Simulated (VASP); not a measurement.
The system is TiN.

```
Ti N
1.0
     0.00000    2.12062    2.12062
     2.12062    0.00000    2.12062
     2.12062    2.12062    0.00000
Ti N
1 1
Direct
  0.00000 0.00000 0.00000
  0.50000 0.50000 0.50000
```

The cell is a database's computed one, not the measured one.

- Program: VASP 6.6.1
- Task: relaxation of cell and atoms
- Functional: PBEsol
- Potentials or basis: VASP PAW PBE potentials, recommended
- Cutoff: 300 eV
- k mesh: 18 × 18 × 18
- Occupations: gaussian, width 0.1 eV
- Spin: no spin polarisation

At the start: pressure -30.5 GPa; volume 9.54 Å³/atom.

**Question.** How do energy, volume and symmetry change on relaxing?

**Answer.** After 7 steps the energy has fallen by 77.0 meV/atom and the volume is 8.77 Å³/atom (-8.0 %); space group Fm-3m (No. 225).

Step by step:
| step | energy change (eV) | largest force (eV/Å) | pressure (GPa) | volume (Å³) |
| --- | --- | --- | --- | --- |
| 1 | 0.0000 | 0.0000 | -30.45 | 19.07 |
| 2 | 0.7818 | 0.0000 | 113.70 | 14.49 |
| 3 | -0.1532 | 0.0000 | -2.36 | 17.65 |
| 4 | -0.1540 | 0.0000 | -0.36 | 17.57 |
| 5 | -0.1540 | 0.0000 | 0.31 | 17.54 |
| 6 | -0.1539 | 0.0000 | -0.64 | 17.57 |
| 7 | -0.1540 | 0.0000 | 0.02 | 17.55 |

Final structure:
```yaml
crystal:
  lattice:
    - [0.00000, 2.06260, 2.06260]
    - [2.06260, 0.00000, 2.06260]
    - [2.06260, 2.06260, 0.00000]
  atoms:
    - { symbol: Ti, position: [0.00000, 0.00000, 0.00000] }
    - { symbol: N, position: [0.50000, 0.50000, 0.50000] }
```

Caveat: the PAW data sets were made with another functional, which shifts forces and pressure a little.

The PBEsol cell relaxation behind this (2 atoms in its input) needed 55 s of wall time on one MPI rank of Intel Xeon 6975P-C (Granite Rapids). Command: `mpirun -np 1 vasp_std > vasp.out`. The host was shared with other jobs.

Refining the calculation:

A setting needs another look in the VASP run above. ENCUT = 300 eV lies below the default cutoff (ENMAX) of the N potential. An incomplete basis shows most in the stress, where it acts as a false pressure (Pulay stress), and so also in a relaxed cell. The usual choice for stresses is about 1.3 times the largest ENMAX.

So the calculation was run again with this line in the INCAR, and nothing else changed:

```
ENCUT = 520
```

|  | first run | second run |
| --- | --- | --- |
| relaxed volume per atom (Å³) | 8.77 | 9.30 |
| relaxed length of the first cell vector (Å) | 2.917 | 2.975 |

With the change the relaxed volume per atom grows by 0.53 Å³ (6.0 %). As far as this setting goes, the second run's values are the better ones. The other settings and the input cell are as before, and weren't tested.

Both runs used VASP 6.6.1, the later one in a build with local bug fixes that don't change this comparison. The second took 76 s on one core of an Intel Xeon Platinum 8375C, on a shared host.
